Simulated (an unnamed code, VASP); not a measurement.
# HfTe2: VASP beside the unnamed code, part 2 of 2

One calculation is typed for both programs; each brings its own data sets. How far apart do they land? The cell is taken from a series of runs on this material, whose earlier steps may have relaxed, scaled, displaced or heated it; both programs get it as it stands.

VASP 6.6.1 and the unnamed code.

So far: The starting structure; VASP: zone-centre phonons, PBEsol.

### Step 3. The unnamed code: zone-centre phonons, PBEsol

Level of this step: the unnamed code beside VASP: Kohn-Sham DFT, plane waves, PBEsol (unnamed code).

The unnamed code runs on its PAW soft_1 files.

The same cell, functional, mesh and smearing now go to the unnamed code, which takes its cutoff from its data sets.

File input.yaml:

```yaml
crystal:
  lattice:
    - [3.8802843735, 0.0, 0.0]
    - [-1.9401421868, 3.3940290898, 0.0]
    - [0.0, 0.0, 30.424]
  atoms:
    - { symbol: Hf, position: [0.0, 0.0, 0.328687878] }
    - { symbol: Te, position: [0.3323814619, 0.6647629238, 0.3869394208] }
    - { symbol: Te, position: [0.6676185381, 0.3352370762, 0.2704363352] }
  periodic: [true, true, false]
kpoints:
  mp_grid: { grid: [12, 12, 1] }
hamiltonian:
  xc: pbesol
  pseudopotentials: { kind: paw, paw: { folder: soft_1 }, xc_functional: pbe }
scf:
  occupations: { method: methfessel_paxton, width: 0.2 }
output:
  eigenvalues: true
phonons:
  method: dfpt
```

Run with:

```bash
dft run input.yaml --threads 4 --pin off --max-ram 16384MiB --backend cpu --events-out ev --progress --plain --runs-dir out
```

Numbers of over 12 decimals in the logs are rounded to 6 here.

What it wrote:

```text
Warning: crystal.symmetry: narrowed to the stabiliser of the run's FFT grids — unitary ops 4 → 2. A phonons.method: dfpt run fills in the rows of the dynamical matrix that it does not solve by its symmetry operations, which is exact only for operations that map its FFT grids onto themselves: filled in by any other, the frequencies could depend on the order in which like atoms are typed, or, by more than the grids' own error, on where the crystal sits among the grids' points. Excluded: 2 operations. The run can therefore solve more perturbations, solve them on more k-points, or both, and cost more. [rest of the remark cut]
Engine: dft, aarch64-unknown-linux-gnu
Pseudopotentials: kind: paw
Pseudopotential: Hf, paw, valence charge 26, recommended cutoff 420 eV (normal), soft_1/Hf.paw
Pseudopotential: Te, paw, valence charge 16, recommended cutoff 420 eV (normal), soft_1/Te.paw
Functional definition: PBEsol
  exchange = pbesol_x
  correlation = pbesol_c
Crystal: 3 atoms, lattice volume = 400.678 Å³
Basis set: ecut = 420 eV, 7941 PW (Γ), exchange–correlation on 54×54×432 points (8 copies of the dense FFT grid, shifted against one another)
Bands: 35, of which v1, the nominal top of the filled ones, is band 29 counted from 1 (28 counted from 0)
Symmetry: 4 space group operations
k-points: 43 of 144 (irreducible under 2 space group operations, time reversal used)
Non-local potential: Hf, projectors of the file, l = 0: 3, l = 1: 2, l = 2: 2, l = 3: 3
Non-local potential: Te, projectors of the file, l = 0: 2, l = 1: 2, l = 2: 2, l = 3: 1
PAW form: soft (Blöchl's): semilocal exchange-correlation on the pseudo side does not see the compensation charge
PAW frozen core: Hf, regenerated for the run's functional, and the local potential with it (the file was generated under x = pbe(κ = 0.804, μ = 0.219515), c = pbe(β = 0.066725))
PAW frozen core: Te, regenerated for the run's functional, and the local potential with it (the file was generated under x = pbe(κ = 0.804, μ = 0.219515), c = pbe(β = 0.066725))
PAW one-centre angular grid: Hf, 590 points (default); XC on 64 Gauss nodes
PAW one-centre angular grid: Te, 590 points (default); XC on 64 Gauss nodes
Initial density: superposition of atomic densities (neutral atoms: chi_scale 0, normalization atom)
Initial wavefunctions: pseudopotential atomic-orbital guess
Functional: x = pbesol(κ = 0.804, μ = 0.123457), c = pbesol(β = 0.046)
iter 1 solved again at ethr=1.75e-3 eV; its pass at ethr=3.10e-3 eV (dr2=1.02e0 eV) is discarded
SCF iter   1: F=—  HF=-29404.600515 eV  |F-HF|=—  |Δ(HF+E_count)|=         —  Δρ=1.33e-2  dr2=1.03e0  ethr=1.75e-3  ⟨swp⟩=1.5  Hψ=11066  notcnv=0
preconditioner: auto → LDOS  [metal: Δε(μ)=0.016 eV  Ē_g=11.157 eV  σ=0.200 eV  W_gap=0.07  n_scr=60 (ndim 8)  ℏωp=10.2 eV  f_vac=0.750  D(μ)=0.83/eV (n_scr^D=4)  β→1.0]
SCF iter   2: F=—  HF=-29404.547886 eV  |F-HF|=—  |Δ(HF+E_count)|=   5.26e-2  S|Δr|=    0.00e0  Δρ=8.65e-3  dr2=7.89e-1  ethr=1.75e-3  ⟨swp⟩=4.3  Hψ=4609  notcnv=0  defer=18
SCF iter   3: F=—  HF=-29404.343724 eV  |F-HF|=—  |Δ(HF+E_count)|=   2.04e-1  S|Δr|=    0.00e0  Δρ=2.85e-3  dr2=1.06e-1  ethr=1.36e-3  ⟨swp⟩=3.6  Hψ=3669  notcnv=0  defer=34
SCF iter   4: F=—  HF=-29404.315490 eV  |F-HF|=—  |Δ(HF+E_count)|=   2.82e-2  S|Δr|=    0.00e0  Δρ=9.86e-4  dr2=4.78e-3  ethr=1.83e-4  ⟨swp⟩=3.4  Hψ=3069  notcnv=0  defer=34
SCF iter   5: F=—  HF=-29404.315278 eV  |F-HF|=—  |Δ(HF+E_count)|=   2.13e-4  S|Δr|=    0.00e0  Δρ=2.29e-4  dr2=1.61e-4  ethr=8.23e-6  ⟨swp⟩=3.0  Hψ=2947  notcnv=0  defer=34
SCF iter   6: F=—  HF=-29404.315263 eV  |F-HF|=—  |Δ(HF+E_count)|=   1.46e-5  S|Δr|=    0.00e0  Δρ=1.01e-4  dr2=3.69e-5  ethr=2.78e-7  ⟨swp⟩=3.3  Hψ=3354  notcnv=0  defer=34
SCF iter   7: F=—  HF=-29404.315267 eV  |F-HF|=—  |Δ(HF+E_count)|=   4.40e-6  S|Δr|=    0.00e0  Δρ=3.83e-5  dr2=3.16e-6  ethr=6.37e-8  ⟨swp⟩=3.0  Hψ=3230  notcnv=0  defer=34
SCF iter   8: F=—  HF=-29404.315350 eV  |F-HF|=—  |Δ(HF+E_count)|=   8.28e-5  S|Δr|=    0.00e0  Δρ=4.87e-6  dr2=9.15e-8  ethr=5.44e-9  ⟨swp⟩=3.0  Hψ=3085  notcnv=0  defer=34
SCF iter   9: F=—  HF=-29404.315351 eV  |F-HF|=—  |Δ(HF+E_count)|=   3.06e-7  S|Δr|=    0.00e0  Δρ=1.24e-6  dr2=4.09e-9  ethr=1.58e-10  ⟨swp⟩=3.8  Hψ=3562  notcnv=0  defer=34
SCF iter  10: F=—  HF=-29404.315351 eV  |F-HF|=—  |Δ(HF+E_count)|=   6.07e-8  S|Δr|=    0.00e0  Δρ=3.54e-7  dr2=4.54e-10  ethr=7.04e-12  ⟨swp⟩=2.7  Hψ=2839  notcnv=0  defer=34
SCF iter  11: F=—  HF=-29404.315351 eV  |F-HF|=—  |Δ(HF+E_count)|=   3.55e-9  S|Δr|=    0.00e0  Δρ=8.51e-8  dr2=1.94e-11  ethr=1.00e-12  ⟨swp⟩=3.0  Hψ=2957  notcnv=0  defer=34
SCF iter  12: F=-29404.315351 eV  HF=-29404.315351 eV  |F-HF|=2.18e-10  |Δ(HF+E_count)|=   1.14e-9  S|Δr|=    0.00e0  Δρ=1.69e-8  dr2=1.02e-12  ethr=1.00e-12  ⟨swp⟩=22.1  Hψ=11882  notcnv=0
SCF 1 converged in 12 iterations: F = -29404.315351 eV  dr2 = 1.02e-12
  greatest PAW one-centre occupation: 0.998 electrons in one spin orbital (limit 2), on the Hf atom at site 0 (counted from 0), in its partial waves of l = 3
DFPT response loops at Γ: preconditioner auto → none (partly filled bands, converged f_vac=0.757); β = 0.50; Broyden in place of MSR1
SCF converged after 12 iterations
Stability not checked: this state was not tested for a lower state beside it, because cold or Methfessel-Paxton smearing, or corrected tetrahedra, fill the levels in a way that the test cannot read (fill_not_monotonic; see scf.lower_state_search)
Free energy (F): -29404.315351 eV
Harris-Foulkes:  -29404.315351 eV  (|F-HF|=2.18e-10)
Internal energy: -29404.312581 eV  (E = F + TS)
E sigma→0 (E₀):  -29404.314658 eV
Entropy (-TS):   -0.002770 eV (-0.923 meV/atom)
Fermi energy:    -4.771750 eV
--- Per-component energies (eV) ---
  E_band       = -1569.132905
  E_kinetic    = 751.805545
  E_local      = -148905.526910  (includes V_loc(G=0)·N_el)
  E_nonlocal   = 204.801827
  E_hartree    = 73847.199332
  E_xc         = -506.200960
  E_vxc        = -456.624748  (∫ρ·V_xc dr)
  E_paw        = -16765.718393  (= ΣΔE_a)
  E_vpaw       = -857.987482  (= ΣTr[D̂ρ^β])
  E_aug_tail   = 0.000272  (compensation charges beyond the density's cutoff)
  E_ewald      = 61967.326029
  E_core_change = 2.000679  (= ΣΔE_core)
  E_smearing   = -0.002770  (= −TS)
  E_closure    = -0.000000  (closes the sum)
  Σ components = -29404.315351   (vs F -29404.315351, Δ=0.00e0)
--- Band table (eV; the first three rows and the last of 43) ---
  k-point 0: bands = [... 25 lower, -6.7258, -6.2689, -4.3050, -4.2325, -3.8413, -3.8088, -3.7676, -0.8385 (-0.8392°), ... 2 higher]
  k-point 1: bands = [... 25 lower, -6.7020, -6.0139, -5.1669, -4.6535, -3.8960, -3.3507, -3.3484, -1.0196 (-1.0196°), ... 2 higher]
  k-point 2: bands = [... 25 lower, -6.6553, -6.3987, -5.8096, -5.1533, -4.1095, -2.9712, -2.8724, -1.4746 (-1.4746°), ... 2 higher]
  k-point 42: bands = [... 25 lower, -7.6479, -7.3312, -7.2456, -6.5721, -3.3206, -3.0778, -2.0822, -1.5320, ... 2 higher]
  ° read free of the cell's end (the report's vacuum.weakly_bound_levels)
--- Phonons (Γ-DFPT): 9 representative perturbations + reference, on 43 of 144 k-points (Σ response iterations 40) ---
  ASR residual: 2.383e-4 → 0.000e0 eV/Å²; symmetrization residual: 1.852e-5 eV/Å²
  The last average, over the group as it would stand without the narrowing to the FFT grids, took up to 1.220e-4 eV/Å² of the zone centre's force constants
  ASR residual per site (eV/Å²): 2.38e-4 1.30e-4 2.38e-4
  Γ frequencies (cm⁻¹): 0.00 0.00 0.00 100.07 101.11 101.20 101.26 141.01 180.76
  non-analytic LO–TO correction: not included (Born effective charges unavailable; polar crystals: no LO–TO splitting at Γ)
```

It took 3.3 min on 4 threads of Arm Neoverse V1, shared host; peak memory 2.1 GiB.

In the SCF lines HF is the Harris–Foulkes energy and dr2 the Hartree energy of the density residual, in eV; the loop may stop once dr2 is under the threshold and the program's other checks hold. Hψ counts applications of the Hamiltonian.

### Step 4. Differences

Known differences besides the potentials themselves: the unnamed code cuts the interaction across the vacuum, VASP repeats the sheet with a dipole correction (LDIPOL); the data sets hold 58 valence electrons in the unnamed code (on its PAW soft_1 files) and 22 in VASP; the cutoff is 420 eV in the unnamed code and 500 eV in VASP; the unnamed code makes its cores anew for this functional, VASP keeps those of its PBE data sets. Total energies have different zeros and are not compared.

Both answers:

| quantity | unnamed code | VASP | difference |
| --- | --- | --- | --- |
| frequency 1 of the sorted lists (cm⁻¹) | 0.0 | -18.0 | +18.0 |

That frequency is where the two lists differ most. Here are all the zone-centre modes by rising frequency (cm⁻¹; imaginary ones negative). Three are rigid translations and should lie at zero:

| program | modes |
| --- | --- |
| unnamed code | 0.0, 0.0, 0.0, 100.1, 101.1, 101.2, 101.3, 141.0, 180.8 |
| VASP | -18.0, -0.2, -0.1, 99.5, 100.8, 100.9, 101.1, 141.2, 183.1 |

Not compared: the zone-centre modes one by one (VASP has an acoustic mode far from zero). Where the cell holds vacuum, a pressure given here is an average over it and none of the material.

### Step 5. Summary of results

| Quantity | Value |
| --- | --- |
| difference in frequency 1 of the sorted lists (zone-centre phonons, PBEsol) | 18 cm⁻¹ |

The difference in frequency 1 of the sorted lists is 18 cm⁻¹ (zone-centre phonons, PBEsol). The data sets hold unlike numbers of valence electrons (58 in the unnamed code and 22 in VASP), so part of the differences may come from the potentials. What causes the difference of the zone-centre phonons, PBEsol pair stays open here. How closely two codes agree says nothing of how well the functional describes the real material.

### Correction: the dipole correction in a response run

The run discussed here is from an earlier part, so its input isn't shown above.

The input of VASP's phonon run of HfTe2 at PBEsol combines linear response (IBRION = 8) with the dipole correction (LDIPOL). VASP doesn't warn of that, but in this version the combination can spoil the modes that move atoms along the normal. The modes show it: a free slab can be moved in any direction at no cost, so three of them must be zero, yet only two lie within 10 cm⁻¹ of zero.

The rerun leaves the dipole correction out. Changes to INCAR:

```diff
-LDIPOL = .TRUE.
-IDIPOL = 3
-DIPOL = 0.5 0.5 0.329
-LVHAR = .TRUE.
-KPAR = 2
+KPAR = 8
```

KPAR shares the k points among the ranks. The runs of the test:

| run | LDIPOL |
| --- | --- |
| first run | on |
| rerun | off |
| finite displacements | on |

The modes in cm⁻¹, with imaginary ones negative and each column sorted, so that a row need not be the same vibration throughout:

| no. | first run | rerun | finite displacements | unnamed code, unchanged |
| --- | --- | --- | --- | --- |
| 1 | -18.0 | -0.2 | -0.1 | 0.0 |
| 2 | -0.2 | -0.1 | 0.0 | 0.0 |
| 3 | -0.1 | 0.0 | 0.0 | 0.0 |
| 4 | 99.5 | 99.5 | 99.5 | 100.1 |
| 5 | 100.8 | 100.8 | 100.7 | 101.1 |
| 6 | 100.9 | 100.9 | 101.0 | 101.2 |
| 7 | 101.1 | 101.1 | 101.1 | 101.3 |
| 8 | 141.2 | 141.2 | 141.1 | 141.0 |
| 9 | 183.1 | 180.5 | 180.6 | 180.8 |

Finite displacements (IBRION = 6) are an independent check, and do work with the dipole correction. Row by row, the rerun and that check differ by at most 0.2 cm⁻¹. The first run was on 2 MPI ranks of Intel Xeon 6975P-C (Granite Rapids), shared host. The new runs used another build of VASP 6.6.1, on 8 MPI ranks of AMD EPYC (Zen 3) in a virtual machine, shared host.

Row by row, the first run and the rerun differ most at no. 1 (-18.0 against -0.2 cm⁻¹). Row by row, the rerun and the unnamed code differ by at most 0.6 cm⁻¹. The new values replace the first ones. The other numbers above are still those of the first settings.

[Lines on the potential files, build, host, timing and source positions are cut from VASP's logs without a mark.]

[Logs are printed without paths, hosts, clocks, repeated set-up lines and the standing remarks that a program may print on its own settings, such as how far it seeks lower states.]

[Hosts, paths, dates, database ids (printed as entryN), source tags and the programs' standing remarks are cut or masked in the printed files.]

[VASP runs that did not converge can be left out without a line of their own.]
